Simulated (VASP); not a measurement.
# A VASP study of Er (PBE + D3(BJ) + U): structure first, properties next

Wanted: the relaxed cell of Er and its properties. The steps: magnetic order: ferromagnetic, magnetic order: antiferromagnetic within the cell, magnetic order: antiferromagnetic, q = (0, 0, 1/2), magnetic order: antiferromagnetic, q = (1/2, 1/2, 1/2), magnetic order: antiferromagnetic, q = (1/2, 1/2, 0) and relaxing cell and atoms (PBE + D3(BJ) + U). The start is a cell from a database of measured crystal structures.

Calculated with VASP 6.6.1; PBE with D3(BJ), DFT+U (Er f 6 eV), spin-polarised from an antiferromagnetic start; plane waves and PAW (Er), in the first sound run; inputs show where later runs differ.

## (1) Starting point

Symmetry: P6_3/mmc, No. 194, hexagonal system. Conventional cell: a = 3.559 Å, b = 3.559 Å, c = 5.587 Å, α = 90.00°, β = 90.00°, γ = 120.00°. Nearest to Er lie 12 Er at 3.47 to 3.56 Å.

Coordinates:

```xyz
2
Lattice="3.5588 0.0000 0.0000 -1.7794 3.0820 0.0000 0.0000 0.0000 5.5874" Properties=species:S:1:pos:R:3 pbc="T T T"
Er    0.0000    2.0547    1.3968
Er    1.7794    1.0273    4.1905
```

## (2) Magnetic order: ferromagnetic

The properties of a magnet depend on its order, so a few collinear patterns are compared first on the cell as listed, beginning with all moments parallel. PBE, the usual starting point, adds the gradient of the density. A dispersion term adds the long-range attraction that semilocal functionals lack. D3 with Becke-Johnson damping keeps a finite attraction at short range. A Hubbard U penalises fractional filling of the localised shell, which semilocal functionals favour.

Contents of INCAR:

```
SYSTEM = Er
PREC = Accurate
ENCUT = 460
EDIFF = 1E-06
NELM = 150
ISMEAR = 1
SIGMA = 0.2
LREAL = .FALSE.
ALGO = Normal
GGA = PE
IVDW = 12
NBANDS = 33
ISPIN = 2
MAGMOM = 3 3
LDAU = .TRUE.
LDAUTYPE = 2
LDAUL = 3
LDAUU = 6
LDAUJ = 0
LDAUPRINT = 1
LASPH = .TRUE.
LMAXMIX = 6
AMIX = 0.2
BMIX = 1E-04
AMIX_MAG = 0.8
BMIX_MAG = 1E-04
LORBIT = 11
LWAVE = .FALSE.
LCHARG = .FALSE.
KPAR = 4
ISIF = 2
```

Contents of POSCAR:

```
Er
1.0
    3.5588000000      0.0000000000      0.0000000000
   -1.7794000000      3.0820112070      0.0000000000
    0.0000000000      0.0000000000      5.5874000000
Er
2
Direct
    0.3333333333      0.6666666667      0.2500000000
    0.6666666667      0.3333333333      0.7500000000
```

Contents of KPOINTS:

```
Automatic mesh
0
Gamma
7 7 4
0 0 0
```

Potentials, in the order of the species: Er (PBE family, release 64).

On the command line:

```console
$ mpirun -np 4 vasp_std
```

Output:

```text
[banner, memory and clock lines left out]
running    4 mpi-ranks, on    1 nodes
[...]
LDA part: xc-table for (Slater+PW92), standard interpolation
 POSCAR, INCAR and KPOINTS ok, starting setup
[...]
entering main loop
       N       E                     dE             d eps       ncg     rms          rms(c)
DAV:   1     0.408303772475E+03    0.40830E+03   -0.11816E+04  4794   0.726E+03
DAV:   2     0.958497929892E+02   -0.31245E+03   -0.27306E+03  5286   0.103E+03
DAV:   3     0.190457147176E+02   -0.76804E+02   -0.74548E+02  4931   0.244E+02
DAV:   4     0.560235964392E+01   -0.13443E+02   -0.13106E+02  5646   0.948E+01
[...]
DAV:   8    -0.187054582873E+01   -0.12560E+01   -0.21593E+01  5570   0.684E+01    0.140E+01
DAV:   9    -0.393210998730E+01   -0.20616E+01   -0.81103E+00  6088   0.411E+01    0.306E+01
DAV:  10    -0.455960008449E+01   -0.62749E+00   -0.16068E+00  6308   0.135E+01    0.321E+01
[... 130 further cycles ...]
DAV: 141    -0.571947758038E+01   -0.87874E-02   -0.36307E-02  4860   0.129E+00    0.120E+01
DAV: 142    -0.571396796868E+01    0.55096E-02   -0.26956E-03  5476   0.571E-01    0.126E+01
DAV: 143    -0.570919402694E+01    0.47739E-02   -0.27393E-03  5164   0.481E-01    0.125E+01
DAV: 144    -0.571162375733E+01   -0.24297E-02   -0.22971E-03  4816   0.347E-01    0.120E+01
[...]
DAV: 148    -0.570991250433E+01   -0.73267E-04   -0.12852E-04  5852   0.107E-01    0.114E+01
DAV: 149    -0.570989710492E+01    0.15399E-04   -0.24450E-05  4066   0.568E-02    0.114E+01
DAV: 150    -0.571026041948E+01   -0.36331E-03   -0.63652E-04  4993   0.358E-01
|                                                                             |
|           W    W    AA    RRRRR   N    N  II  N    N   GGGG   !!!           |
|           W    W   A  A   R    R  NN   N  II  NN   N  G    G  !!!           |
|           W    W  A    A  R    R  N N  N  II  N N  N  G       !!!           |
|           W WW W  AAAAAA  RRRRR   N  N N  II  N  N N  G  GGG   !            |
|           WW  WW  A    A  R   R   N   NN  II  N   NN  G    G                |
|           W    W  A    A  R    R  N    N  II  N    N   GGGG   !!!           |
|                                                                             |
|     The electronic self-consistency was not achieved in the given           |
|     number of steps (NELM). The forces and other quantities evaluated       |
|     might not be reliable so examine the results carefully. If you find     |
|     spurious results, we suggest increasing NELM, if you were close to      |
|     convergence or switching to a different ALGO or adjusting the           |
|     density mixing parameters otherwise.                                    |
|                                                                             |

   1 F= -.63709060E+01 E0= -.63573121E+01  d E =-.407816E-01  mag=     5.9500
```

The job ended after 4 min (4 MPI ranks of Intel Xeon 6975P-C (Granite Rapids), shared host; peak memory 1 GiB).

The logs omit lines about the potential files and the build; timing stands in the text.

Parts of OUTCAR (step 2):

```text
atom =   1  type =  1  l = 3

 onsite density matrix

spin component  1

  0.9948 -0.0000  0.0000 -0.0000  0.0000  0.0000  0.0000
 -0.0000  0.9915  0.0000  0.0000  0.0000  0.0000 -0.0000
  0.0000  0.0000  0.9905  0.0000  0.0000 -0.0000 -0.0000
 -0.0000  0.0000  0.0000  0.9909 -0.0000  0.0000 -0.0000
  0.0000  0.0000  0.0000 -0.0000  0.9905  0.0000  0.0000
  0.0000  0.0000 -0.0000  0.0000  0.0000  0.9915  0.0000
  0.0000 -0.0000 -0.0000 -0.0000  0.0000  0.0000  0.9940

spin component  2

  0.1533  0.0000  0.0000 -0.0000  0.0000 -0.0000  0.0000
  0.0000  0.9883  0.0000  0.0000  0.0000  0.0000  0.0000
  0.0000  0.0000  0.9882  0.0000  0.0000 -0.0000 -0.0000
 -0.0000  0.0000  0.0000 -0.0003 -0.0000  0.0000  0.0000
  0.0000  0.0000  0.0000 -0.0000  0.9882  0.0000  0.0000
 -0.0000  0.0000 -0.0000  0.0000  0.0000  0.9883 -0.0000
  0.0000  0.0000 -0.0000  0.0000  0.0000 -0.0000  0.1647

 occupancies and eigenvectors

  o = -0.0003  v =  0.0000  0.0000  0.0000  0.0000  0.0000  0.0000  0.0000 -0.0000 -0.0000 -0.0000 -1.0000  0.0000  0.0000  0.0000      0.0000  0.0000  0.0000  0.0000  0.0000  0.0000  0.0000  0.0000  0.0000  0.0000  0.0000  0.0000  0.0000  0.0000
  o =  0.1533  v =  0.0000  0.0000  0.0000  0.0000  0.0000  0.0000  0.0000  1.0000 -0.0000 -0.0000 -0.0000 -0.0000  0.0000 -0.0000      0.0000  0.0000  0.0000  0.0000  0.0000  0.0000  0.0000  0.0000  0.0000  0.0000  0.0000  0.0000  0.0000  0.0000
  o =  0.1647  v =  0.0000  0.0000  0.0000  0.0000  0.0000  0.0000  0.0000 -0.0000  0.0000 -0.0000 -0.0000  0.0000 -0.0000 -1.0000      0.0000  0.0000  0.0000  0.0000  0.0000  0.0000  0.0000  0.0000  0.0000  0.0000  0.0000  0.0000  0.0000  0.0000
  o =  0.9882  v =  0.0000  0.0000  0.0000  0.0000  0.0000  0.0000  0.0000  0.0000 -0.0000  0.0000 -0.0000 -1.0000 -0.0000 -0.0000      0.0000  0.0000  0.0000  0.0000  0.0000  0.0000  0.0000  0.0000  0.0000  0.0000  0.0000  0.0000  0.0000  0.0000
  o =  0.9882  v =  0.0000  0.0000  0.0000  0.0000  0.0000  0.0000  0.0000 -0.0000  0.0000 -1.0000  0.0000 -0.0000 -0.0000  0.0000      0.0000  0.0000  0.0000  0.0000  0.0000  0.0000  0.0000  0.0000  0.0000  0.0000  0.0000  0.0000  0.0000  0.0000
  o =  0.9883  v =  0.0000  0.0000  0.0000  0.0000  0.0000  0.0000  0.0000 -0.0000 -0.0021 -0.0000  0.0000 -0.0000  1.0000 -0.0000      0.0000  0.0000  0.0000  0.0000  0.0000  0.0000  0.0000  0.0000  0.0000  0.0000  0.0000  0.0000  0.0000  0.0000
  o =  0.9883  v =  0.0000  0.0000  0.0000  0.0000  0.0000  0.0000  0.0000  0.0000  1.0000  0.0000  0.0000 -0.0000  0.0021  0.0000      0.0000  0.0000  0.0000  0.0000  0.0000  0.0000  0.0000  0.0000  0.0000  0.0000  0.0000  0.0000  0.0000  0.0000
[...]
o =  0.9909  v = -0.0000  0.0000  0.0000  1.0000  0.0000 -0.0000  0.0000  0.0000  0.0000  0.0000  0.0000  0.0000  0.0000  0.0000      0.0000  0.0000  0.0000  0.0000  0.0000  0.0000  0.0000  0.0000  0.0000  0.0000  0.0000  0.0000  0.0000  0.0000
  o =  0.9915  v =  0.0000  0.9945 -0.0000  0.0000 -0.0000  0.1047  0.0000  0.0000  0.0000  0.0000  0.0000  0.0000  0.0000  0.0000      0.0000  0.0000  0.0000  0.0000  0.0000  0.0000  0.0000  0.0000  0.0000  0.0000  0.0000  0.0000  0.0000  0.0000
  o =  0.9915  v =  0.0000  0.1047 -0.0000 -0.0000  0.0000 -0.9945  0.0000  0.0000  0.0000  0.0000  0.0000  0.0000  0.0000  0.0000      0.0000  0.0000  0.0000  0.0000  0.0000  0.0000  0.0000  0.0000  0.0000  0.0000  0.0000  0.0000  0.0000  0.0000
  o =  0.9940  v =  0.0000 -0.0000 -0.0000 -0.0000  0.0000  0.0000  1.0000  0.0000  0.0000  0.0000  0.0000  0.0000  0.0000  0.0000      0.0000  0.0000  0.0000  0.0000  0.0000  0.0000  0.0000  0.0000  0.0000  0.0000  0.0000  0.0000  0.0000  0.0000
  o =  0.9948  v =  1.0000 -0.0000  0.0000  0.0000  0.0000  0.0000 -0.0000  0.0000  0.0000  0.0000  0.0000  0.0000  0.0000  0.0000      0.0000  0.0000  0.0000  0.0000  0.0000  0.0000  0.0000  0.0000  0.0000  0.0000  0.0000  0.0000  0.0000  0.0000

 spin component 1
 k-point     1 :       0.0000    0.0000    0.0000
  band No.  band energies     occupation
    ...
     20      -2.5095      1.00000
     21      -2.5094      1.00000
     22      -2.4485      1.00000
     23      -2.4484      1.00000
     24       0.3191      1.00000
     25       3.6910     -0.00000
     26       4.5635     -0.00000
     27       4.5636     -0.00000
     28       5.1323     -0.00000
     29       5.2754     -0.00000
    ...

 k-point     2 :       0.1429    0.0000    0.0000
  band No.  band energies     occupation
    ...
     20      -2.5126      1.00000
     21      -2.4869      1.00000
     22      -2.4477      1.00000
     23      -2.4385      1.00000
     24       0.7783      1.00000
     25       3.2859     -0.00000
     26       3.7236     -0.00000
     27       4.7424     -0.00000
     28       5.0276     -0.00000
     29       5.6267     -0.00000
    ...

 Edisp (eV)   -0.66065

  Total      -2.88586    -2.88586    -3.82987    -0.00000     0.00000     0.00000
  in kB     -75.44637   -75.44637  -100.12615    -0.00000     0.00000     0.00000
  external pressure =      -83.67 kB  Pullay stress =        0.00 kB

 POSITION                                       TOTAL-FORCE (eV/Angst)
 -----------------------------------------------------------------------------------
     -0.00000      2.05467      1.39685        -0.000000     -0.000000      0.000000
      1.77940      1.02734      4.19055         0.000000      0.000000      0.000000
 -----------------------------------------------------------------------------------
    total drift:                                0.000000     -0.000000      0.000000

  FREE ENERGIE OF THE ION-ELECTRON SYSTEM (eV)
  ---------------------------------------------------
  free  energy   TOTEN  =        -6.3709059939 eV

  energy  without entropy=       -6.3301244394  energy(sigma->0) =       -6.35731214

 magnetization (x)
# of ion       s       p       d       f       tot
--------------------------------------------------
    1        0.004  -0.005   0.083   2.672   2.754
    2        0.004  -0.005   0.083   2.672   2.754
--------------------------------------------------
tot          0.007  -0.009   0.166   5.345   5.508

[... 24 further parts left out ...]
[key lines of the parts left out:]
E-fermi :   2.5681
```

EDIFF was not reached within NELM cycles, so the run counts as unconverged.

At the end rms(c) stands at 1e+00, with no steady fall over the second half of the cycles shown.

## Mending the failed run

The single point in step 2 didn't reach self-consistency in the 150 steps that NELM allowed. Late in its longest cycle it stood at:

```text
DAV: 148    -0.570991250433E+01   -0.73267E-04   -0.12852E-04  5852   0.107E-01    0.114E+01
DAV: 149    -0.570989710492E+01    0.15399E-04   -0.24450E-05  4066   0.568E-02    0.114E+01
DAV: 150    -0.571026041948E+01   -0.36331E-03   -0.63652E-04  4993   0.358E-01
```

VASP says so:

```text
 -----------------------------------------------------------------------------
|                                                                             |
|           W    W    AA    RRRRR   N    N  II  N    N   GGGG   !!!           |
|           W    W   A  A   R    R  NN   N  II  NN   N  G    G  !!!           |
|           W    W  A    A  R    R  N N  N  II  N N  N  G       !!!           |
|           W WW W  AAAAAA  RRRRR   N  N N  II  N  N N  G  GGG   !            |
|           WW  WW  A    A  R   R   N   NN  II  N   NN  G    G                |
|           W    W  A    A  R    R  N    N  II  N    N   GGGG   !!!           |
|                                                                             |
|     The electronic self-consistency was not achieved in the given           |
|     number of steps (NELM). The forces and other quantities evaluated       |
|     might not be reliable so examine the results carefully. If you find     |
|     spurious results, we suggest increasing NELM, if you were close to      |
|     convergence or switching to a different ALGO or adjusting the           |
|     density mixing parameters otherwise.                                    |
|                                                                             |
 -----------------------------------------------------------------------------
```

The first run and the new tries:

| run | outcome | wall time |
| --- | --- | --- |
| first run | not converged after 150 cycles | 4 min |
| the same settings | not converged after 150 cycles | 5.6 min |
| more electronic steps | not converged after 400 cycles | 14 min |
| gentler mixing of the density and more electronic steps | converged after 53 cycles | 1.9 min |

The first run was on 4 MPI ranks of Intel Xeon 6975P-C (Granite Rapids), shared host. The new runs used another build of VASP 6.6.1, on 4 MPI ranks of AMD EPYC (Zen 3) in a virtual machine, shared host. The input that worked differs from the first in these lines:

```diff
-NELM = 150
+NELM = 400
-AMIX = 0.2
+AMIX = 0.1
-BMIX = 1E-04
+BMIX = 1
-AMIX_MAG = 0.8
+AMIX_MAG = 0.4
-BMIX_MAG = 1E-04
+BMIX_MAG = 1
+AMIN = 0.01
```

Started by `mpirun -np 4 vasp_std`, it ends with:

```text
DAV:  51    -0.817625384775E+01   -0.17941E-03   -0.65114E-04  4506   0.490E-01    0.181E+00
DAV:  52    -0.817625496908E+01   -0.11213E-05   -0.83921E-05  6201   0.928E-02    0.215E+00
DAV:  53    -0.817625420120E+01    0.76788E-06   -0.52479E-06  4155   0.260E-02
   1 F= -.88368998E+01 E0= -.88373145E+01  d E =0.124420E-02  mag=     7.0804
```

Among its results: energy -8.8373 eV; no gap; pressure 0.32 GPa; moment of the cell 7.080 μB. It met EDIFF with the density's residual, rms(c), still at 0.21, so the density is only roughly settled. The atoms that started with a large moment end with +3.17 and +3.17 μB. A cycle that is hard to converge can have several self-consistent states close together, and this doesn't show that it found the lowest.

(Part 1 of 5 ends here.)

[Lines on the potential files, build, host, timing and source positions are cut from VASP's logs without a mark.]

[Logs are printed without paths, hosts, clocks, repeated set-up lines and the standing remarks that a program may print on its own settings, such as how far it seeks lower states.]

[Hosts, paths, dates, database ids (printed as entryN), source tags and the programs' standing remarks are cut or masked in the printed files.]

[In band tables of VASP the shares of atoms and orbitals are scaled to a sum of 1 inside the atoms' spheres.]
